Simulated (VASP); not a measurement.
Crystal: ReP2.

```
Re P
1.0
     2.67049    0.00000    0.00000
    -1.33524    2.31271    0.00000
     0.00000    0.00000    7.31623
Re P
1 2
Direct
  0.00000 0.00000 0.50000
  0.00000 0.00000 0.15935
  0.00000 0.00000 0.84065
```

The cell was generated, and may not be a known phase.

* Program: VASP 6.6.1
* Task: relaxation of cell and atoms
* Functional: PBE
* Potentials or basis: VASP PAW PBE potentials, release 64 (Re, P)
* Cutoff: 600 eV
* k mesh: 18 × 18 × 6
* Occupations: gaussian, width 0.1 eV
* Spin: no spin polarisation

At the start: pressure -0.8 GPa; volume 15.06 Å³/atom.

Where does the relaxation end?

Over 9 steps the energy falls by 8.0 meV/atom and the volume is 15.15 Å³/atom (+0.6 %); space group P6/mmm (No. 191, to 0.1 Å) before and after.

Step by step:
```tsv
step	energy change (eV)	largest force (eV/Å)	pressure (GPa)	volume (Å³)
1	0.0000	0.1334	-0.79	45.19
2	-0.0077	0.2530	2.22	44.68
3	-0.0152	0.2010	0.89	44.89
4	-0.0196	0.1941	-0.34	45.33
5	-0.0204	0.1854	-1.04	45.58
6	-0.0231	0.1012	-0.60	45.54
7	-0.0241	0.0077	-0.15	45.50
8	-0.0241	0.0005	-0.12	45.50
9	-0.0241	0.0005	-0.04	45.46
```

Final structure:
```
CELL_PARAMETERS angstrom
2.65169 0.00000 0.00000
-1.32584 2.29643 0.00000
0.00000 0.00000 7.46602
ATOMIC_POSITIONS crystal
Re 0.00000 0.00000 0.50000
P 0.00000 0.00000 0.16432
P 0.00000 0.00000 0.83568
```

Caveat: the highest band isn't always empty, so the run may have too few bands.

Time and hardware: the PBE cell relaxation behind this (3 atoms in its input) took 6.1 min (wall time) on one MPI rank of Intel Xeon Platinum 8488C (Sapphire Rapids). Launch command: `mpirun -np 1 vasp_std > vasp.out`. The host was shared with other jobs.

Follow-up:

The output of the VASP run above holds a warning:

```
Your highest band is occupied at some k-points! Unless you are
performing a calculation for an insulator or semiconductor, without
unoccupied bands, you have included TOO FEW BANDS!! Please increase
the parameter NBANDS in file INCAR to ensure that the highest band
is unoccupied at all k-points. It is always recommended to include
a few unoccupied bands to accelerate the convergence of
molecular-dynamics runs (even for insulators or semiconductors),
since the presence of unoccupied bands improves wavefunction
prediction and helps to suppress 'band-crossings'.
```

With 12 bands the highest one wasn't always empty. A run without an empty band can't tell whether further states should be occupied, and if they should, its results are off.

So the calculation was run again with this line in the INCAR, and nothing else changed:

```
NBANDS = 18
```

The warning no longer appears.

|  | first run | second run |
| --- | --- | --- |
| relaxed volume per atom (Å³) | 15.15 | 15.15 |
| relaxed length of the first cell vector (Å) | 2.652 | 2.652 |
| relaxed length of the third cell vector (Å) | 7.466 | 7.464 |

Here the values hardly move, which could only be known by checking.

Both runs used VASP 6.6.1, the later one in a build with local bug fixes. The second took 9.7 min on one core of an Intel Xeon Platinum 8375C, on a shared host.
